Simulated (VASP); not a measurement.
# ZrB2: molecular dynamics, part 2 of 3

Aim: follow ZrB2 in time and read averages from the run. The start is a cell from a database of measured crystal structures.

VASP 6.6.1, plane waves and PAW; the level of theory is named at each step.

So far. Step 2 (Relax the host): The run ended after 4 ionic steps, 0.001 eV below its first step, once forces and stress met EDIFFG = -0.02.

## (3) Molecular dynamics

This step: molecular dynamics on a force field learned on the fly from r2SCAN, most frames from the fitted field; plane waves and PAW (Zr_sv, B) (VASP 6.6.1).

System of this step: ZrB2. The structure is hexagonal, space group P6/mmm (No. 191). The conventional cell has a = 3.170 Å, b = 3.170 Å, c = 3.548 Å, α = 90.00°, β = 90.00°, γ = 120.00°. Nearest to Zr lie 12 B at 2.55 Å. Nearest to B lie 3 B at 1.83 Å and 6 Zr at 2.55 Å. Farther neighbours are not listed.

Few k-points, a looser threshold and, at fixed cell, a modest cutoff make many steps affordable, at some cost in the accuracy of forces and more in that of pressure. The electronic smearing is set to the highest ionic temperature of the stage, and to no less than 300 K.

Input file INCAR:

```
SYSTEM = ZrB2
PREC = Normal
ENCUT = 280
EDIFF = 1E-04
NELM = 120
ISMEAR = -1
SIGMA = 0.0603
LREAL = Auto
ALGO = Normal
METAGGA = R2SCAN
LASPH = .TRUE.
NBANDS = 136
LWAVE = .FALSE.
LCHARG = .FALSE.
KPAR = 4
IBRION = 0
NSW = 1000
POTIM = 1
TEBEG = 700
TEEND = 700
ISYM = 0
ISIF = 2
NELMIN = 4
MAXMIX = 40
NBLOCK = 1
RANDOM_SEED = 838782 0 0
NWRITE = 1
MDALGO = 1
ANDERSEN_PROB = 0.1
ML_LMLFF = .TRUE.
ML_MODE = train
```

Input file POSCAR:

```
ZrB2
1.0
   -4.7555010561      2.7455898149      3.5481938225
    4.7555010561     -2.7455898149      3.5481938225
    4.7555010561      8.2367694447    -10.6445814675
Zr B
12 24
Direct
    0.0000000000      0.0000000000      0.0000000000
    0.5000000000      0.5000000000      0.0000000000
    0.5000000000      0.0000000000      0.1666666667
    0.0000000000      0.5000000000      0.1666666667
    0.0000000000      0.0000000000      0.3333333333
    0.5000000000      0.5000000000      0.3333333333
    0.5000000000      0.0000000000      0.5000000000
    0.0000000000      0.5000000000      0.5000000000
    0.0000000000      0.0000000000      0.6666666667
    0.5000000000      0.5000000000      0.6666666667
    0.5000000000      0.0000000000      0.8333333333
    0.0000000000      0.5000000000      0.8333333333
    0.4166666667      0.5833333334      0.1666666667
    0.9166666666      0.0833333334      0.1666666667
    0.9166666667      0.5833333334      0.3333333333
    0.4166666667      0.0833333334      0.3333333333
    0.4166666666      0.5833333334      0.5000000000
    0.9166666666      0.0833333334      0.5000000000
    0.9166666667      0.5833333334      0.6666666667
    0.4166666667      0.0833333334      0.6666666667
    0.4166666666      0.5833333334      0.8333333333
    0.9166666666      0.0833333334      0.8333333333
    0.9166666666      0.5833333333      0.0000000000
    0.4166666666      0.0833333334      0.0000000000
    0.5833333333      0.4166666666      0.1666666667
    0.0833333333      0.9166666666      0.1666666667
    0.0833333334      0.4166666667      0.3333333333
    0.5833333333      0.9166666666      0.3333333333
    0.5833333333      0.4166666666      0.5000000000
    0.0833333333      0.9166666666      0.5000000000
    0.0833333333      0.4166666666      0.6666666667
    0.5833333333      0.9166666666      0.6666666667
    0.5833333333      0.4166666666      0.8333333333
    0.0833333334      0.9166666667      0.8333333333
    0.0833333334      0.4166666667      0.0000000000
    0.5833333333      0.9166666666      0.0000000000
```

Input file KPOINTS:

```
Automatic mesh
0
Gamma
2 2 2
0 0 0
```

Potentials, in the order of the species: Zr_sv and B (PBE family, release 64).

Command:

```sh
$ mpirun -np 4 vasp_std
```

The log of the run:

```text
[banner, memory and clock lines left out]
running    4 mpi-ranks, on    1 nodes
 distrk:  each k-point on    1 cores,    4 groups
 distr:  one band on    1 cores,    1 groups

 POSCAR found type information on POSCAR ZrB
 POSCAR found :  2 types and      36 ions
 [... a notice as in an earlier step ...]

 LDA part: xc-table for (None), standard interpolation
 Machine learning feature enabled
 Passing communicator to machine learning
 Initializing machine learning...
 - Setting up shared memory
 - Starting setup for ML_MODE = train
 - No ML_AB file present, starting from scratch
 - Set file names and create output files
 - Determine present atom types
 - Setting up force field parameters
 - Estimating memory consumption
 - Allocating main work arrays
 - Preparing memory for new training data
 - Preparing spherical harmonics calculator
 Completed machine learning initialization
 POSCAR, INCAR and KPOINTS ok, starting setup
 FFT: planning ... GRIDC
 FFT: planning ... GRID_SOFT
 FFT: planning ... GRID
 WAVECAR not read
 entering main loop
       N       E                     dE             d eps       ncg     rms          rms(c)
DAV:   1     0.100807209764E+04    0.10081E+04   -0.79751E+04  2176   0.103E+03
DAV:   2    -0.447182001108E+03   -0.14553E+04   -0.14050E+04  2552   0.344E+02
DAV:   3    -0.580648351516E+03   -0.13347E+03   -0.13227E+03  3344   0.808E+01
DAV:   4    -0.592648343953E+03   -0.12000E+02   -0.11968E+02  3280   0.207E+01
DAV:   5    -0.593212286156E+03   -0.56394E+00   -0.56376E+00  3136   0.392E+00    0.793E+01
DAV:   6    -0.488203752693E+03    0.10501E+03   -0.94391E+01  2840   0.267E+01    0.254E+01
DAV:   7    -0.487340630626E+03    0.86312E+00   -0.12839E+01  2560   0.878E+00    0.588E+00
DAV:   8    -0.487529447954E+03   -0.18882E+00   -0.78540E-01  3048   0.203E+00    0.166E+00
DAV:   9    -0.487553135208E+03   -0.23687E-01   -0.57104E-02  2928   0.713E-01    0.342E-01
DAV:  10    -0.487555894101E+03   -0.27589E-02   -0.34885E-03  2816   0.180E-01    0.128E-01
DAV:  11    -0.487556280035E+03   -0.38593E-03   -0.46444E-04  2216   0.722E-02    0.228E-02
DAV:  12    -0.487556294298E+03   -0.14264E-04   -0.37951E-05  1472   0.223E-02
      1 T=   700. E= -.48439139E+03 F= -.48755629E+03 E0= -.48753321E+03  EK= 0.31649E+01 SP= 0.00E+00 SK= 0.00E+00
 bond charge predicted
       N       E                     dE             d eps       ncg     rms          rms(c)
DAV:   1    -0.487512341123E+03    0.43939E-01   -0.43914E+00  2272   0.629E+00    0.577E-01
DAV:   2    -0.487520562026E+03   -0.82209E-02   -0.83980E-02  2616   0.863E-01    0.263E-01
DAV:   3    -0.487519281453E+03    0.12806E-02   -0.71983E-03  2920   0.213E-01    0.838E-02
DAV:   4    -0.487519254931E+03    0.26522E-04   -0.88986E-04  2296   0.748E-02
      2 T=   546. E= -.48504833E+03 F= -.48751925E+03 E0= -.48749621E+03  EK= 0.24709E+01 SP= 0.00E+00 SK= 0.00E+00
[... from here on, the cycles between the ionic steps are left out ...]
     17 T=   576. E= -.48310030E+03 F= -.48570708E+03 E0= -.48570708E+03  EK= 0.26068E+01 SP= 0.00E+00 SK= 0.00E+00
     33 T=   531. E= -.48269920E+03 F= -.48510102E+03 E0= -.48510102E+03  EK= 0.24018E+01 SP= 0.00E+00 SK= 0.00E+00
     49 T=   781. E= -.48125088E+03 F= -.48478321E+03 E0= -.48478321E+03  EK= 0.35323E+01 SP= 0.00E+00 SK= 0.00E+00
     65 T=   626. E= -.48105589E+03 F= -.48388862E+03 E0= -.48388862E+03  EK= 0.28327E+01 SP= 0.00E+00 SK= 0.00E+00
     81 T=   777. E= -.48044340E+03 F= -.48396083E+03 E0= -.48396083E+03  EK= 0.35174E+01 SP= 0.00E+00 SK= 0.00E+00
     97 T=   532. E= -.48083573E+03 F= -.48324083E+03 E0= -.48322254E+03  EK= 0.24051E+01 SP= 0.00E+00 SK= 0.00E+00
    113 T=   594. E= -.48145220E+03 F= -.48414033E+03 E0= -.48414033E+03  EK= 0.26881E+01 SP= 0.00E+00 SK= 0.00E+00
    129 T=   620. E= -.48130938E+03 F= -.48411426E+03 E0= -.48411426E+03  EK= 0.28049E+01 SP= 0.00E+00 SK= 0.00E+00
    145 T=   638. E= -.48179779E+03 F= -.48468352E+03 E0= -.48468352E+03  EK= 0.28857E+01 SP= 0.00E+00 SK= 0.00E+00
    161 T=   674. E= -.48123796E+03 F= -.48428690E+03 E0= -.48428690E+03  EK= 0.30489E+01 SP= 0.00E+00 SK= 0.00E+00
    177 T=   575. E= -.48102340E+03 F= -.48362425E+03 E0= -.48362425E+03  EK= 0.26008E+01 SP= 0.00E+00 SK= 0.00E+00
    193 T=   733. E= -.48092849E+03 F= -.48424614E+03 E0= -.48424614E+03  EK= 0.33177E+01 SP= 0.00E+00 SK= 0.00E+00
    209 T=   574. E= -.48166798E+03 F= -.48426626E+03 E0= -.48426626E+03  EK= 0.25983E+01 SP= 0.00E+00 SK= 0.00E+00
    225 T=   862. E= -.48049498E+03 F= -.48439437E+03 E0= -.48439437E+03  EK= 0.38994E+01 SP= 0.00E+00 SK= 0.00E+00
    241 T=   783. E= -.47956301E+03 F= -.48310496E+03 E0= -.48310496E+03  EK= 0.35420E+01 SP= 0.00E+00 SK= 0.00E+00
    257 T=   835. E= -.47970085E+03 F= -.48347887E+03 E0= -.48347887E+03  EK= 0.37780E+01 SP= 0.00E+00 SK= 0.00E+00
    273 T=   809. E= -.48036578E+03 F= -.48402707E+03 E0= -.48402707E+03  EK= 0.36613E+01 SP= 0.00E+00 SK= 0.00E+00
    289 T=   765. E= -.48068191E+03 F= -.48414289E+03 E0= -.48414289E+03  EK= 0.34610E+01 SP= 0.00E+00 SK= 0.00E+00
    305 T=   735. E= -.48096680E+03 F= -.48429070E+03 E0= -.48429070E+03  EK= 0.33239E+01 SP= 0.00E+00 SK= 0.00E+00
    321 T=   689. E= -.48173640E+03 F= -.48485230E+03 E0= -.48485230E+03  EK= 0.31159E+01 SP= 0.00E+00 SK= 0.00E+00
    337 T=   593. E= -.48111614E+03 F= -.48380076E+03 E0= -.48380076E+03  EK= 0.26846E+01 SP= 0.00E+00 SK= 0.00E+00
    353 T=   809. E= -.48036589E+03 F= -.48402394E+03 E0= -.48402394E+03  EK= 0.36581E+01 SP= 0.00E+00 SK= 0.00E+00
    369 T=   699. E= -.48111630E+03 F= -.48427702E+03 E0= -.48427702E+03  EK= 0.31607E+01 SP= 0.00E+00 SK= 0.00E+00
    385 T=   531. E= -.48162153E+03 F= -.48402285E+03 E0= -.48402285E+03  EK= 0.24013E+01 SP= 0.00E+00 SK= 0.00E+00
    401 T=   523. E= -.48129867E+03 F= -.48366340E+03 E0= -.48366340E+03  EK= 0.23647E+01 SP= 0.00E+00 SK= 0.00E+00
    417 T=   619. E= -.48148551E+03 F= -.48428736E+03 E0= -.48428736E+03  EK= 0.28019E+01 SP= 0.00E+00 SK= 0.00E+00
    433 T=   527. E= -.48104979E+03 F= -.48343454E+03 E0= -.48343454E+03  EK= 0.23847E+01 SP= 0.00E+00 SK= 0.00E+00
    449 T=   629. E= -.48165822E+03 F= -.48450525E+03 E0= -.48450525E+03  EK= 0.28470E+01 SP= 0.00E+00 SK= 0.00E+00
    465 T=   656. E= -.48143358E+03 F= -.48440210E+03 E0= -.48440210E+03  EK= 0.29685E+01 SP= 0.00E+00 SK= 0.00E+00
    481 T=   597. E= -.48153839E+03 F= -.48423838E+03 E0= -.48423838E+03  EK= 0.27000E+01 SP= 0.00E+00 SK= 0.00E+00
    497 T=   557. E= -.48208218E+03 F= -.48459993E+03 E0= -.48459993E+03  EK= 0.25177E+01 SP= 0.00E+00 SK= 0.00E+00
    513 T=   573. E= -.48174106E+03 F= -.48433555E+03 E0= -.48433555E+03  EK= 0.25945E+01 SP= 0.00E+00 SK= 0.00E+00
    529 T=   648. E= -.48108538E+03 F= -.48401762E+03 E0= -.48401762E+03  EK= 0.29322E+01 SP= 0.00E+00 SK= 0.00E+00
    545 T=   730. E= -.48116558E+03 F= -.48446730E+03 E0= -.48446730E+03  EK= 0.33017E+01 SP= 0.00E+00 SK= 0.00E+00
    561 T=   834. E= -.48145868E+03 F= -.48523016E+03 E0= -.48523016E+03  EK= 0.37715E+01 SP= 0.00E+00 SK= 0.00E+00
    577 T=   590. E= -.48157644E+03 F= -.48424596E+03 E0= -.48424596E+03  EK= 0.26695E+01 SP= 0.00E+00 SK= 0.00E+00
    593 T=   711. E= -.48136199E+03 F= -.48457706E+03 E0= -.48457706E+03  EK= 0.32151E+01 SP= 0.00E+00 SK= 0.00E+00
    609 T=   784. E= -.48068798E+03 F= -.48423705E+03 E0= -.48423705E+03  EK= 0.35491E+01 SP= 0.00E+00 SK= 0.00E+00
    625 T=   581. E= -.48049500E+03 F= -.48312152E+03 E0= -.48312152E+03  EK= 0.26265E+01 SP= 0.00E+00 SK= 0.00E+00
    641 T=   700. E= -.48056187E+03 F= -.48372652E+03 E0= -.48372652E+03  EK= 0.31647E+01 SP= 0.00E+00 SK= 0.00E+00
    657 T=   770. E= -.48036473E+03 F= -.48384793E+03 E0= -.48384793E+03  EK= 0.34832E+01 SP= 0.00E+00 SK= 0.00E+00
    673 T=   710. E= -.48105322E+03 F= -.48426606E+03 E0= -.48426606E+03  EK= 0.32128E+01 SP= 0.00E+00 SK= 0.00E+00
    689 T=   641. E= -.48152544E+03 F= -.48442396E+03 E0= -.48442396E+03  EK= 0.28985E+01 SP= 0.00E+00 SK= 0.00E+00
    705 T=   585. E= -.48159945E+03 F= -.48424618E+03 E0= -.48424618E+03  EK= 0.26467E+01 SP= 0.00E+00 SK= 0.00E+00
    721 T=   476. E= -.48263694E+03 F= -.48478951E+03 E0= -.48478951E+03  EK= 0.21526E+01 SP= 0.00E+00 SK= 0.00E+00
    737 T=   748. E= -.48169375E+03 F= -.48507964E+03 E0= -.48507964E+03  EK= 0.33859E+01 SP= 0.00E+00 SK= 0.00E+00
    753 T=   585. E= -.48208317E+03 F= -.48473081E+03 E0= -.48473081E+03  EK= 0.26476E+01 SP= 0.00E+00 SK= 0.00E+00
    769 T=   592. E= -.48213996E+03 F= -.48482023E+03 E0= -.48482023E+03  EK= 0.26803E+01 SP= 0.00E+00 SK= 0.00E+00
    785 T=   694. E= -.48111924E+03 F= -.48425903E+03 E0= -.48425903E+03  EK= 0.31398E+01 SP= 0.00E+00 SK= 0.00E+00
    801 T=   627. E= -.48080878E+03 F= -.48364598E+03 E0= -.48364598E+03  EK= 0.28372E+01 SP= 0.00E+00 SK= 0.00E+00
    817 T=   654. E= -.48139518E+03 F= -.48435282E+03 E0= -.48435282E+03  EK= 0.29576E+01 SP= 0.00E+00 SK= 0.00E+00
    833 T=   660. E= -.48151357E+03 F= -.48450160E+03 E0= -.48450160E+03  EK= 0.29880E+01 SP= 0.00E+00 SK= 0.00E+00
    849 T=   615. E= -.48181729E+03 F= -.48459942E+03 E0= -.48459942E+03  EK= 0.27821E+01 SP= 0.00E+00 SK= 0.00E+00
    865 T=   555. E= -.48140856E+03 F= -.48391889E+03 E0= -.48391889E+03  EK= 0.25103E+01 SP= 0.00E+00 SK= 0.00E+00
    881 T=   682. E= -.48162098E+03 F= -.48470590E+03 E0= -.48470590E+03  EK= 0.30849E+01 SP= 0.00E+00 SK= 0.00E+00
    897 T=   503. E= -.48181869E+03 F= -.48409562E+03 E0= -.48409562E+03  EK= 0.22769E+01 SP= 0.00E+00 SK= 0.00E+00
    913 T=   597. E= -.48208385E+03 F= -.48478434E+03 E0= -.48478434E+03  EK= 0.27005E+01 SP= 0.00E+00 SK= 0.00E+00
    929 T=   628. E= -.48173172E+03 F= -.48457276E+03 E0= -.48457276E+03  EK= 0.28410E+01 SP= 0.00E+00 SK= 0.00E+00
    945 T=   580. E= -.48120881E+03 F= -.48383075E+03 E0= -.48383075E+03  EK= 0.26219E+01 SP= 0.00E+00 SK= 0.00E+00
    961 T=   673. E= -.48054528E+03 F= -.48358797E+03 E0= -.48358797E+03  EK= 0.30427E+01 SP= 0.00E+00 SK= 0.00E+00
    977 T=   609. E= -.48106889E+03 F= -.48382339E+03 E0= -.48382339E+03  EK= 0.27545E+01 SP= 0.00E+00 SK= 0.00E+00
    993 T=   606. E= -.48113611E+03 F= -.48387767E+03 E0= -.48387767E+03  EK= 0.27416E+01 SP= 0.00E+00 SK= 0.00E+00
    999 T=   674. E= -.48049880E+03 F= -.48354813E+03 E0= -.48354813E+03  EK= 0.30493E+01 SP= 0.00E+00 SK= 0.00E+00
   1000 T=   758. E= -.48014167E+03 F= -.48357229E+03 E0= -.48357229E+03  EK= 0.34306E+01 SP= 0.00E+00 SK= 0.00E+00
```

It took 40 min on 4 MPI ranks of Intel Xeon Platinum 8259CL at 2.50GHz (Skylake/Cascade Lake), shared host; peak memory 5.2 GiB.

## Correction: the k mesh of a metal's dynamics

The dynamics of ZrB2 has a 2×2×2 mesh on 36 atoms. A supercell needs fewer k points than a small cell, but a metal's forces depend on its Fermi surface, which so few points may not resolve. VASP doesn't warn of that. Single points on the positions of the run's POSCAR and of its CONTCAR, with a tighter EDIFF, measure it:

| k mesh | r.m.s. force error at CONTCAR (meV/Å) | energy at CONTCAR less that at POSCAR (meV/atom) | wall time |
| --- | --- | --- | --- |
| 2×2×2 | 57.9 | 109.4 | 4 min on 4 ranks, 2 runs |
| 3×3×3 | 28.1 | 108.8 | 4.4 min on 4 ranks, 2 runs |
| 4×4×4 | 10.3 | 109.8 | 8.8 min on 4 ranks, 2 runs |
| 5×5×5 | 8.3 | 109.7 | 24 min on 4 ranks, 2 runs |
| 6×6×6 | reference | 109.8 | 19 min on 8 ranks, 2 runs |

On the first mesh the force components are off by 58 meV/Å (5 % of the r.m.s. force), and the energy difference by 0.4 meV/atom. On 4×4×4 those errors are 10 meV/Å (0.88 % of the r.m.s. force) and 0.0 meV/atom.

Below, "first run" is the dynamics of ZrB2. The rerun repeats the dynamics from the same start on the 4×4×4 mesh. Changes from the first run's INCAR to the rerun's:

```diff
-KPAR = 4
+KPAR = 32
```

The rerun's KPOINTS:

```
Automatic mesh
0
Gamma
4 4 4
0 0 0
```

KPAR sets how the ranks divide the work, and VASP may round the number of bands up to suit it. The runs side by side:

| run | k mesh | r.m.s. displacement at the end, less the common drift (Å) | wall time |
| --- | --- | --- | --- |
| first run | 2×2×2 | 0.12 | 40 min on 4 ranks |
| the same again | 2×2×2 | 0.11 | 13 min on 8 ranks |
| rerun | 4×4×4 | 0.12 | 34 min on 32 ranks |

The first run was on 4 MPI ranks of Intel Xeon Platinum 8259CL at 2.50GHz (Skylake/Cascade Lake), shared host. The later ones used another build of VASP 6.6.1, on AMD EPYC (Zen 3, Zen 4 and Zen 5) in virtual machines on shared hosts, so their times compare only roughly.

The r.m.s. displacement at the end, less the common drift stays at 0.12 Å. Values from runs this short scatter by chance, so the single points are the cleaner test. An error of the size that they show can bias averages and structure, though runs this short can't measure by how much.

(Continued in part 3 of 3.)

[Lines on the potential files, build, host, timing and source positions are cut from VASP's logs without a mark.]

[Logs are printed without paths, hosts, clocks, repeated set-up lines and the standing remarks that a program may print on its own settings, such as how far it seeks lower states.]

[Hosts, paths, dates, database ids (printed as entryN), source tags and the programs' standing remarks are cut or masked in the printed files.]

[Runs that stopped without an error message from VASP are left out.]
